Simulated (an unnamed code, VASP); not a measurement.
**Cross-check of TlGaF6 between VASP and the unnamed code**

Aim: how closely do two programs agree when they are given the same cell, functional and k mesh? The cell is taken from a series of runs on this material, whose earlier steps may have relaxed, scaled, displaced or heated it; both programs get it as it stands.

Calculated with the unnamed code; plane waves, with VASP 6.6.1 beside it; G0W0 gap at LDA.

### Step 1. Starting point

It takes space group R-3 (No. 148, trigonal). The conventional cell has a = 5.097 Å, b = 5.097 Å, c = 14.189 Å, α = 90.00°, β = 90.00°, γ = 120.00°. Nearest to Tl lie 6 F at 2.18 Å. Nearest to Ga lie 6 F at 1.90 Å. Nearest to F lie 1 Ga at 1.90 Å and 1 Tl at 2.18 Å. F has 1 Ga at 1.90 Å and 1 Tl at 2.18 Å nearest. Farther neighbours and most contacts between anions are not listed.

### Step 2. VASP: G0W0 gap, LDA

Quasiparticle shifts depend on high empty states and on the cores, so they are the hardest test of two PAW sets.

Lines of VASP's logs that name or quote its potential files are left out.

The run reads the wave functions of an earlier VASP run, which isn't shown here.

Contents of INCAR:

```
SYSTEM = TlGaF6
PREC = Accurate
ENCUT = 520
ISMEAR = 0
SIGMA = 0.01
LREAL = Auto
GGA = CA
NBANDS = 588
ALGO = EVGW0
NELMGW = 1
ENCUTGW = 60
NOMEGA = 64
PRECFOCK = Fast
NBANDSGW = 148
LWAVE = .FALSE.
LCHARG = .FALSE.
```

Contents of POSCAR:

```
TlGaF6
1.0
    5.0968048706      2.9426416642      9.4596312418
   -5.0968048706      2.9426416642      9.4596312418
    0.0000000000     -2.9426416641      4.7298156209
Tl Ga F
4 4 24
Direct
    0.0000000000      0.0000000000      0.0000000000
    0.0000000000      0.5000000000      0.0000000000
    0.5000000000      0.0000000000      0.0000000000
    0.5000000000      0.5000000000      0.0000000000
    0.2500000000      0.2500000000      0.5000000000
    0.2500000000      0.7500000000      0.5000000000
    0.7500000000      0.2500000000      0.5000000000
    0.7500000000      0.7500000000      0.5000000000
    0.4397160650      0.2902251350      0.2725231500
    0.2902251350      0.1362615750      0.8794321300
    0.1362615750      0.4397160650      0.5804502700
    0.2097748650      0.3637384250      0.1205678700
    0.3637384250      0.0602839350      0.4195497300
    0.0602839350      0.2097748650      0.7274768500
    0.4397160650      0.7902251350      0.2725231500
    0.2902251350      0.6362615750      0.8794321300
    0.1362615750      0.9397160650      0.5804502700
    0.2097748650      0.8637384250      0.1205678700
    0.3637384250      0.5602839350      0.4195497300
    0.0602839350      0.7097748650      0.7274768500
    0.9397160650      0.2902251350      0.2725231500
    0.7902251350      0.1362615750      0.8794321300
    0.6362615750      0.4397160650      0.5804502700
    0.7097748650      0.3637384250      0.1205678700
    0.8637384250      0.0602839350      0.4195497300
    0.5602839350      0.2097748650      0.7274768500
    0.9397160650      0.7902251350      0.2725231500
    0.7902251350      0.6362615750      0.8794321300
    0.6362615750      0.9397160650      0.5804502700
    0.7097748650      0.8637384250      0.1205678700
    0.8637384250      0.5602839350      0.4195497300
    0.5602839350      0.7097748650      0.7274768500
```

Contents of KPOINTS:

```
Automatic mesh
0
Gamma
1 1 2
0 0 0
```

Potentials, in the order of the species: Tl_d_GW, Ga_d_GW and F_GW (LDA family, release 64).

On the command line:

```bash
export OMP_NUM_THREADS=3
mpirun -np 1 vasp_std
```

Numbers of over 12 decimals in the logs are rounded to 6 here.

Log:

```text
[banner, memory and clock lines left out]
running    1 mpi-ranks, on    1 nodes
[...]
Offloading initialized ...    1 GPUs detected
[...]
|                                                                             |
|           W    W    AA    RRRRR   N    N  II  N    N   GGGG   !!!           |
|           W    W   A  A   R    R  NN   N  II  NN   N  G    G  !!!           |
|           W    W  A    A  R    R  N N  N  II  N N  N  G       !!!           |
|           W WW W  AAAAAA  RRRRR   N  N N  II  N  N N  G  GGG   !            |
|           WW  WW  A    A  R   R   N   NN  II  N   NN  G    G                |
|           W    W  A    A  R    R  N    N  II  N    N   GGGG   !!!           |
|                                                                             |
|     The default for ENCUTGWSOFT is different in this version of VASP.       |
|     please manually set ENCUTGWSOFT =60 in the INCAR file.                  |
|                                                                             |

[...]
|                                                                             |
|           W    W    AA    RRRRR   N    N  II  N    N   GGGG   !!!           |
|           W    W   A  A   R    R  NN   N  II  NN   N  G    G  !!!           |
|           W    W  A    A  R    R  N N  N  II  N N  N  G       !!!           |
|           W WW W  AAAAAA  RRRRR   N  N N  II  N  N N  G  GGG   !            |
|           WW  WW  A    A  R   R   N   NN  II  N   NN  G    G                |
|           W    W  A    A  R    R  N    N  II  N    N   GGGG   !!!           |
|                                                                             |
|     Your reciprocal lattice and k-lattice belong to different lattice       |
|     classes:                                                                |
|                                                                             |
|        The reciprocal lattice is base-centered monoclinic,                  |
|        whereas your k-lattice is rhombohedral (trigonal).                   |
|                                                                             |
|     Results are often still useful ...                                      |
|                                                                             |

 entering main loop
[key lines of the parts left out:]
E-fermi :  -0.5011
```

From OUTCAR (step 2):

```text
 QP shifts <psi_nk| G(iteration)W_0 |psi_nk>: iteration 1
 for sc-GW calculations column KS-energies equals QP-energies in previous step
 and V_xc(KS)=  KS-energies - (<T + V_ion + V_H > + <T+V_H+V_ion>^1  + <V_x>^1)
 k-point   1 :       0.0000    0.0000    0.0000
  band No.  KS-energies  QP-energies   sigma(KS)   V_xc(KS)     V^pw_x(r,r')   Z            occupation Imag(sigma)
    ...
    137      -2.0237      -3.8221     -25.1074     -22.7958     -30.1597       0.7780       2.0000       0.6181
    138      -2.0237      -3.8221     -25.1074     -22.7958     -30.1597       0.7780       2.0000       0.6181
    139      -1.9821      -3.8171     -25.1576     -22.7960     -30.2782       0.7770       2.0000       0.6284
    140      -1.8969      -3.7132     -25.2329     -22.8910     -30.3666       0.7756       2.0000       0.6257
    141       0.8946       2.5422     -14.3007     -16.2574     -12.0118       0.8420       0.0000      -0.2312
    142       2.3757       4.3664     -15.8663     -18.2549     -13.5328       0.8334       0.0000      -0.2701
    143       2.3757       4.3664     -15.8663     -18.2549     -13.5328       0.8334       0.0000      -0.2701
    144       2.6632       4.6967     -16.3433     -18.7885     -14.0303       0.8316       0.0000      -0.2811
    ...

[... 3 further parts left out ...]
[key lines of the parts left out:]
E-fermi :  -0.5011
```

### Step 3. The unnamed code: G0W0 gap, LDA

The unnamed code runs on its default PAW (the set named soft_2) files.

The same cell, functional (in two slightly different forms) and mesh now go to the unnamed code, which takes its cutoff from its data sets.

Contents of input.yaml:

```yaml
crystal:
  lattice:
    - [5.0968048706, 2.9426416642, 9.4596312418]
    - [-5.0968048706, 2.9426416642, 9.4596312418]
    - [0.0, -2.9426416641, 4.7298156209]
  atoms:
    - { symbol: Tl, position: [0.0, 0.0, 0.0] }
    - { symbol: Ga, position: [0.25, 0.25, 0.5] }
    - { symbol: F, position: [0.439716065, 0.290225135, 0.27252315] }
    - { symbol: F, position: [0.290225135, 0.136261575, 0.87943213] }
    - { symbol: F, position: [0.136261575, 0.439716065, 0.58045027] }
    - { symbol: F, position: [0.209774865, 0.363738425, 0.12056787] }
    - { symbol: F, position: [0.363738425, 0.060283935, 0.41954973] }
    - { symbol: F, position: [0.060283935, 0.209774865, 0.72747685] }
    - { symbol: Tl, position: [0.0, 0.5, 0.0] }
    - { symbol: Ga, position: [0.25, 0.75, 0.5] }
    - { symbol: F, position: [0.439716065, 0.790225135, 0.27252315] }
    - { symbol: F, position: [0.290225135, 0.636261575, 0.87943213] }
    - { symbol: F, position: [0.136261575, 0.939716065, 0.58045027] }
    - { symbol: F, position: [0.209774865, 0.863738425, 0.12056787] }
    - { symbol: F, position: [0.363738425, 0.560283935, 0.41954973] }
    - { symbol: F, position: [0.060283935, 0.709774865, 0.72747685] }
    - { symbol: Tl, position: [0.5, 0.0, 0.0] }
    - { symbol: Ga, position: [0.75, 0.25, 0.5] }
    - { symbol: F, position: [0.939716065, 0.290225135, 0.27252315] }
    - { symbol: F, position: [0.790225135, 0.136261575, 0.87943213] }
    - { symbol: F, position: [0.636261575, 0.439716065, 0.58045027] }
    - { symbol: F, position: [0.709774865, 0.363738425, 0.12056787] }
    - { symbol: F, position: [0.863738425, 0.060283935, 0.41954973] }
    - { symbol: F, position: [0.560283935, 0.209774865, 0.72747685] }
    - { symbol: Tl, position: [0.5, 0.5, 0.0] }
    - { symbol: Ga, position: [0.75, 0.75, 0.5] }
    - { symbol: F, position: [0.939716065, 0.790225135, 0.27252315] }
    - { symbol: F, position: [0.790225135, 0.636261575, 0.87943213] }
    - { symbol: F, position: [0.636261575, 0.939716065, 0.58045027] }
    - { symbol: F, position: [0.709774865, 0.863738425, 0.12056787] }
    - { symbol: F, position: [0.863738425, 0.560283935, 0.41954973] }
    - { symbol: F, position: [0.560283935, 0.709774865, 0.72747685] }
kpoints:
  mp_grid: { grid: [1, 1, 2] }
hamiltonian:
  xc: lda
scf:
  occupations: { method: fixed }
gw:
  n_empty_bands: 448
  ecut_chi: 60.0
  qp_bands: [v1, c1]
  qp_kpoints: band_edges
  screening: { model: contour_deformation }
```

On the command line:

```bash
dft run input.yaml --threads 16 --pin off --max-ram 36864MiB --backend cpu --events-out ev --progress --plain --runs-dir out
```

Log:

```text
Engine: dft, aarch64-unknown-linux-gnu
Pseudopotentials: kind: paw
Pseudopotential: Tl, paw, valence charge 13, recommended cutoff 420 eV (normal), Tl.paw
Pseudopotential: Ga, paw, valence charge 13, recommended cutoff 420 eV (normal), Ga.paw
Pseudopotential: F, paw, valence charge 7, recommended cutoff 420 eV (normal), F.paw
Functional definition: SPW92
  exchange = slater_x
  correlation = pw_c
Crystal: 32 atoms, lattice volume = 425.629 Å³
Basis set: ecut = 420 eV, 8339 PW (Γ)
Bands: 168, of which v1, the nominal top of the filled ones, is band 136 counted from 1 (135 counted from 0)
Symmetry: 8 space group operations
Space group: R-3 (ITA 148), of the structure as read, at distance tolerance 7.5e-5 Å
k-points: 2
Non-local potential: Tl, projectors of the file, l = 0: 2, l = 1: 2, l = 2: 2, l = 3: 1
Non-local potential: Ga, projectors of the file, l = 0: 2, l = 1: 2, l = 2: 3, l = 3: 1
Non-local potential: F, projectors of the file, l = 0: 2, l = 1: 2, l = 2: 1
PAW form: soft (Blöchl's): semilocal exchange-correlation on the pseudo side does not see the compensation charge
PAW frozen core: Tl, regenerated for the run's functional, and the local potential with it (the file was generated under x = pbe(κ = 0.804, μ = 0.219515), c = pbe(β = 0.066725))
PAW frozen core: Ga, regenerated for the run's functional, and the local potential with it (the file was generated under x = pbe(κ = 0.804, μ = 0.219515), c = pbe(β = 0.066725))
PAW frozen core: F, regenerated for the run's functional, and the local potential with it (the file was generated under x = pbe(κ = 0.804, μ = 0.219515), c = pbe(β = 0.066725))
PAW one-centre angular grid: Tl, 590 points (default); XC on 64 Gauss nodes
PAW one-centre angular grid: Ga, 590 points (default); XC on 64 Gauss nodes
PAW one-centre angular grid: F, 110 points (default); XC on 64 Gauss nodes
Initial density: superposition of atomic densities (neutral atoms: chi_scale 0, normalization atom), corrected by the library's trained network
Initial wavefunctions: pseudopotential atomic-orbital guess
Functional: x = slater, c = lda
SCF iter   1: F=—  HF=-78467.777866 eV  |F-HF|=—  |Δ(HF+E_count)|=         —  Δρ=2.03e-2  dr2=1.22e0  ethr=1.77e-3  ⟨swp⟩=4.0  Hψ=1074  notcnv=0  defer=59
preconditioner: auto → Resta (q_TF=auto, 2.532 Å⁻¹)  ε∞=3.8  [insulator: Δε(μ)=2.610 eV  Ē_g=17.697 eV  n_scr=114 (ndim 8)  ℏωp=29.7 eV  f_vac=0.156  ε∞_Penn≈3.8]
SCF iter   2: F=—  HF=-78467.423016 eV  |F-HF|=—  |Δ(HF+E_count)|=   3.55e-1  Δρ=4.51e-3  dr2=3.29e-2  ethr=4.47e-4  ⟨swp⟩=2.0  Hψ=522  notcnv=0  defer=56
SCF iter   3: F=—  HF=-78467.413576 eV  |F-HF|=—  |Δ(HF+E_count)|=   9.44e-3  Δρ=1.88e-3  dr2=9.83e-3  ethr=1.21e-5  ⟨swp⟩=2.0  Hψ=469  notcnv=0  defer=59
SCF iter   4: F=—  HF=-78467.412348 eV  |F-HF|=—  |Δ(HF+E_count)|=   1.23e-3  Δρ=9.42e-4  dr2=2.47e-3  ethr=3.61e-6  ⟨swp⟩=2.0  Hψ=441  notcnv=0  defer=59
SCF iter   5: F=—  HF=-78467.411369 eV  |F-HF|=—  |Δ(HF+E_count)|=   9.79e-4  Δρ=2.35e-4  dr2=2.38e-4  ethr=9.06e-7  ⟨swp⟩=2.0  Hψ=360  notcnv=0  defer=59
SCF iter   6: F=—  HF=-78467.411352 eV  |F-HF|=—  |Δ(HF+E_count)|=   1.60e-5  Δρ=5.05e-5  dr2=1.83e-5  ethr=8.76e-8  ⟨swp⟩=2.0  Hψ=357  notcnv=0  defer=56
SCF iter   7: F=—  HF=-78467.411358 eV  |F-HF|=—  |Δ(HF+E_count)|=   5.54e-6  Δρ=7.60e-6  dr2=2.94e-7  ethr=6.72e-9  ⟨swp⟩=2.5  Hψ=550  notcnv=0  defer=56
SCF iter   8: F=-78467.411358 eV  HF=-78467.411358 eV  |F-HF|=8.80e-9  |Δ(HF+E_count)|=   1.12e-7  Δρ=1.77e-6  dr2=1.96e-8  ethr=3.68e-11  ⟨swp⟩=10.5  Hψ=1544  notcnv=0
SCF 1 converged in 8 iterations: F = -78467.411358 eV  dr2 = 1.96e-8
  greatest PAW one-centre occupation: 0.998 electrons in one spin orbital (limit 2), on the Ga atom at site 25 (counted from 0), in its partial waves of l = 2
NSCF: frozen V_eff on 2 k-points
G₀W₀ screening: q 1/2
[... further progress lines ...]
NSCF: frozen V_eff on 1 k-points
NSCF: frozen V_eff on 1 k-points
[...]
SCF converged after 8 iterations
Free energy (F): -78467.411358 eV
Harris-Foulkes:  -78467.411358 eV  (|F-HF|=8.80e-9)
Internal energy: -78467.411358 eV  (E = F + TS)
E sigma→0 (E₀):  -78467.411358 eV
Fermi energy:    1.680164 eV
--- Per-component energies (eV) ---
  E_band       = -1495.663346
  E_kinetic    = 6736.597545
  E_local      = -27425.844101  (includes V_loc(G=0)·N_el)
  E_nonlocal   = 4869.388402
  E_hartree    = 11018.073977
  E_xc         = -3011.312688
  E_vxc        = -3169.267884  (∫ρ·V_xc dr)
  E_paw        = -51734.112973  (= ΣΔE_a)
  E_vpaw       = -4542.737912  (= ΣTr[D̂ρ^β])
  E_aug_tail   = 0.048888  (compensation charges beyond the density's cutoff)
  E_ewald      = -18929.316125
  E_core_change = 9.065717  (= ΣΔE_core)
  E_smearing   = -0.000000  (= −TS)
  E_closure    = 0.000000  (closes the sum)
  Σ components = -78467.411358   (vs F -78467.411358, Δ=0.00e0)
--- Band table (eV) ---
  k-point 0: bands = [... 132 lower, 1.5549, 1.5549, 1.5966, 1.6802, 4.4549, 5.9180, 5.9180, 6.2048, ... 28 higher]
  k-point 1: bands = [... 132 lower, 1.5966, 1.5966, 1.6802, 1.6802, 5.9026, 5.9180, 6.2048, 6.2048, ... 28 higher]
--- G₀W₀: contour deformation, 6 samples at zero and on the imaginary axis and 1 off it, 2 q-points, 448 empty bands' worth ---
  eigenvalues of the whole cell's RPA ε∞ on this k-mesh (on a slab, of 1 + 4πα/V) = 2.9159, 2.9159, 3.0338; static W/v taken at q = 0 is 0.338715
  gw.qp_kpoints: band_edges: 2 of 2 stored k-points solved, in 1 pass; an edge of the gap read off the rows below is read off those points alone
    ik  band        ε_KS         Σx   Σc(E_QP)       V_xc       Z   E_QP_lin       E_QP  E_QP is
     0   136      1.6802   -32.7286     6.1359   -25.2821  0.7359     0.3171     0.3697  root
     0   137      4.4549   -14.9499    -2.7989   -19.2646  0.8127     6.0105     5.9707  root
     1   136      1.6802   -32.7286     6.1361   -25.2821  0.7359     0.3173     0.3698  root
     1   137      5.9026   -16.8064    -2.9363   -21.5389  0.7996     7.7726     7.6989  root
```

The job ended after 24 s (16 threads of Arm Neoverse V1, shared host; peak memory 2.5 GiB).

### Step 4. Side by side

Known differences besides the potentials themselves: the two LDA forms differ slightly; fixed occupations in the unnamed code, narrow Gaussian smearing in VASP; the data sets hold 272 valence electrons in the unnamed code (on its default PAW (the set named soft_2) files) and 280 in VASP; the cutoff is 420 eV in the unnamed code and 520 eV in VASP (PREC = Accurate, projectors in real space); VASP's log shows a relativistic correction to its local exchange, the unnamed code's none; the unnamed code integrates over frequency by contour deformation, VASP on a grid of NOMEGA points; the unnamed code's G0W0 levels solve the quasiparticle equation, VASP's are linearised. Total energies have different zeros and are not compared.

The two programs side by side:

| quantity | unnamed code | VASP | difference |
| --- | --- | --- | --- |
| G0W0 gap on the mesh (eV) | 5.60 | 6.26 | -0.65 |
| Kohn-Sham gap under it (eV) | 2.77 | 2.79 | -0.02 |

VASP's log warns that its frequency grid doesn't suit quasiparticle energies on this mesh.

### Step 5. Results

| Quantity | Value |
| --- | --- |
| difference in G0W0 gap on the mesh (G0W0 gap, LDA) | -0.65 eV |

What this shows: The difference in G0W0 gap on the mesh is -0.65 eV (G0W0 gap, LDA). The data sets hold unlike numbers of valence electrons (272 in the unnamed code and 280 in VASP), so part of the differences comes from the potentials. Part of the difference in the G0W0 gap can come from VASP's linearised levels. How closely two codes agree says nothing of how well the functional describes the real material.

### A fault in the set-up: too few frequencies

The log of VASP's run of step 2 holds a warning that should have been acted on:

```text
 -----------------------------------------------------------------------------
|                                                                             |
|           W    W    AA    RRRRR   N    N  II  N    N   GGGG   !!!           |
|           W    W   A  A   R    R  NN   N  II  NN   N  G    G  !!!           |
|           W    W  A    A  R    R  N N  N  II  N N  N  G       !!!           |
|           W WW W  AAAAAA  RRRRR   N  N N  II  N  N N  G  GGG   !            |
|           WW  WW  A    A  R   R   N   NN  II  N   NN  G    G                |
|           W    W  A    A  R    R  N    N  II  N    N   GGGG   !!!           |
|                                                                             |
|     Automatic setting of frequency mesh for GW failed. Frequency mesh       |
|     properly not suitable for determining QP energies. Consider             |
|     increasing number of kpoints.                                           |
|                                                                             |
 -----------------------------------------------------------------------------
```

The input set NOMEGA = 64 and nothing else about the grid, which reaches 200 eV with a spacing of 1.22 eV near 10 eV. Its first step, 1.28 eV, is too large beside a starting gap of 2.79 eV. The warning suggests more k points, but the grid itself can be refined on the same mesh. Unless CSHIFT is set, fewer frequencies also mean a wider broadening of the response, and a wide broadening shifts the quasiparticle levels.

The rerun takes more frequencies, sets the end of the grid's dense part (OMEGAMAX), and fixes CSHIFT so that grid and broadening can be tested one at a time. After a fresh ground state and empty bands, the GW step runs with these changes:

```diff
-NOMEGA = 64
+NOMEGA = 384
+MAXMEM = 1400
+OMEGAMAX = 30
+CSHIFT = 0.2
```

MAXMEM only caps each rank's memory. Started by `mpirun -np 28 vasp_std`, it gives these band edges in OUTCAR:

```text
 k-point   1 :       0.0000    0.0000    0.0000
  band No.  KS-energies  QP-energies   sigma(KS)   V_xc(KS)     V^pw_x(r,r')   Z            occupation Imag(sigma)
    ...
    140      -1.8969      -3.3637     -24.8904     -22.8912     -30.3666       0.7337       2.0000       0.0658
    141       0.8946       2.3627     -14.4437     -16.2575     -12.0118       0.8094       0.0000      -0.0269
```

The series that tests it:

| run | NOMEGA | OMEGAMAX (eV) | CSHIFT (eV) | spacing near 10 eV (eV) | grid warning | gap (eV) |
| --- | --- | --- | --- | --- | --- | --- |
| first run | 64 | default | default | 1.22 | yes | 6.255 |
| the same again | 64 | default | default | 1.22 | yes | 6.255 |
| test | 192 | 30 | 0.4 | 0.30 | no | 5.743 |
| test | 192 | 30 | 0.2 | 0.30 | no | 5.733 |
| rerun | 384 | 30 | 0.2 | 0.15 | no | 5.726 |

Doubling the grid from 192 to 384 points moves the gap by 7 meV, and the warning is gone. Halving the broadening from 0.4 to 0.2 eV moves it by 10 meV. So the frequency integration is now good to about 0.02 eV. The first run was on 1 × NVIDIA H100 80GB HBM3 (shared with other runs) with 1 MPI rank × 3 threads of AMD EPYC 7R13 (Zen 3), shared host. The new runs used another build of VASP 6.6.1, on 28 MPI ranks of AMD EPYC (Zen 4) in a virtual machine, shared host.

The quasiparticle gap on this mesh is 5.73 eV, not 6.26 eV: the first grid put it 0.53 eV (9 %) too high. The GW correction to the starting gap is +2.93 eV in place of +3.46 eV. Anything else that rests on VASP's first quasiparticle levels still carries the first grid's error. Convergence in the bands, the response cutoff and the k mesh is a separate matter, which this test doesn't settle.

Beside the unnamed code, whose run is unchanged:

| quantity (eV) | unnamed code | VASP, first | VASP, rerun | difference, first | difference, rerun |
| --- | --- | --- | --- | --- | --- |
| G0W0 gap | 5.60 | 6.26 | 5.73 | -0.65 | -0.13 |

The two programs' G0W0 gaps were 0.65 eV apart, and now are 0.13 eV apart. Most of the first difference came from VASP's frequency grid.

[Lines on the potential files, build, host, timing and source positions are cut from VASP's logs without a mark.]

[Logs are printed without paths, hosts, clocks, repeated set-up lines and the standing remarks that a program may print on its own settings, such as how far it seeks lower states.]

[Hosts, paths, dates, database ids (printed as entryN), source tags and the programs' standing remarks are cut or masked in the printed files.]
